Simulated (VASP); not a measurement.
Runs of VASP 6.6.1 on Mg. The structure is that of space group P6/mmm (No. 191), or close to it. The cells are those of the table. 

| task | potentials or basis | cell | cutoff (eV) | second run | gap on the mesh (eV) | pressure (GPa) |
| --- | --- | --- | --- | --- | --- | --- |
| single point | VASP PAW PBE potentials, release 64 (Mg) | a = 2.981, b = 2.981, c = 2.937 Å, angles 90.0, 90.0, 120.0°, 1 atom | 520 | - | none | 4.2 |
| single point | VASP PAW PBE potentials, release 64 (Mg) | a = 2.401, b = 2.401, c = 2.212 Å, angles 90.0, 90.0, 120.0°, 1 atom | 520 | - | none | 110.0 |
| single point | VASP PAW PBE potentials, release 64 (Mg) | a = 2.517, b = 2.517, c = 2.340 Å, angles 90.0, 90.0, 120.0°, 1 atom | 520 | - | none | 68.4 |
| single point | VASP PAW PBE potentials, release 64 (Mg_sv) | a = 2.401, b = 2.401, c = 2.212 Å, angles 90.0, 90.0, 120.0°, 1 atom | 600 | valence_matched | none | 108.2 |
| relaxation of shape and atoms at fixed volume | VASP PAW PBE potentials, release 64 (Mg) | relaxed from a = 2.960, b = 2.960, c = 2.978 Å, angles 90.0, 90.0, 120.0°, 1 atom | 600 | - | none | 4.2 |
| relaxation of shape and atoms at fixed volume | VASP PAW PBE potentials, release 64 (Mg) | relaxed from a = 2.717, b = 2.717, c = 2.733 Å, angles 90.0, 90.0, 120.0°, 1 atom | 600 | - | none | 21.3 |
| single point | VASP PAW PBE potentials, release 64 (Mg) | a = 2.879, b = 2.879, c = 2.792 Å, angles 90.0, 90.0, 120.0°, 1 atom | 520 | - | none | (a) |
| single point | VASP PAW PBE potentials, release 64 (Mg) | a = 2.634, b = 2.634, c = 2.479 Å, angles 90.0, 90.0, 120.0°, 1 atom | 520 | - | none | (b) |

Alike in all rows: level PBE; no spin polarisation; k mesh 14 × 14 × 13; smearing fermi-dirac 0.1 eV.

Estimate the missing entries.

(a) 10.5; (b) 40.7.

Caveats: the cutoff is under 1.25 times the usual one of these potentials, so pressure, stress and relaxed cells hold a basis-set (Pulay) error (some runs).

A gap of «none» marks levels without a gap at the run's occupations.

The runs don't all hold the same shells in valence.

Checking the settings:

There is a fault in the input of one of the VASP runs behind these results (Mg, PBE, 14×14×13 mesh, Mg_sv). ENCUT = 600 eV leaves little margin over the default cutoff (ENMAX) of the Mg_sv potential. An incomplete basis shows most in the stress, where it acts as a false pressure (Pulay stress), and so also in a relaxed cell. The usual choice for stresses is about 1.3 times the largest ENMAX.

So the calculation was run again with this line in the INCAR, all else as before:

```
ENCUT = 650
```

|  | first run | second run |
| --- | --- | --- |
| pressure (GPa) | 108.24 | 107.38 |

With the change the pressure falls by 0.86 GPa. As far as this setting goes, the second run's values are the better ones. The other settings and the input cell are as before, and weren't tested.

Both runs used VASP 6.6.1, the later one in a build with local bug fixes that don't change this comparison. The second took 6.4 s on one core of an Intel Xeon 6975P-C, on a shared host.

The runs were started with `mpirun -np 1 vasp_std > vasp.out`.
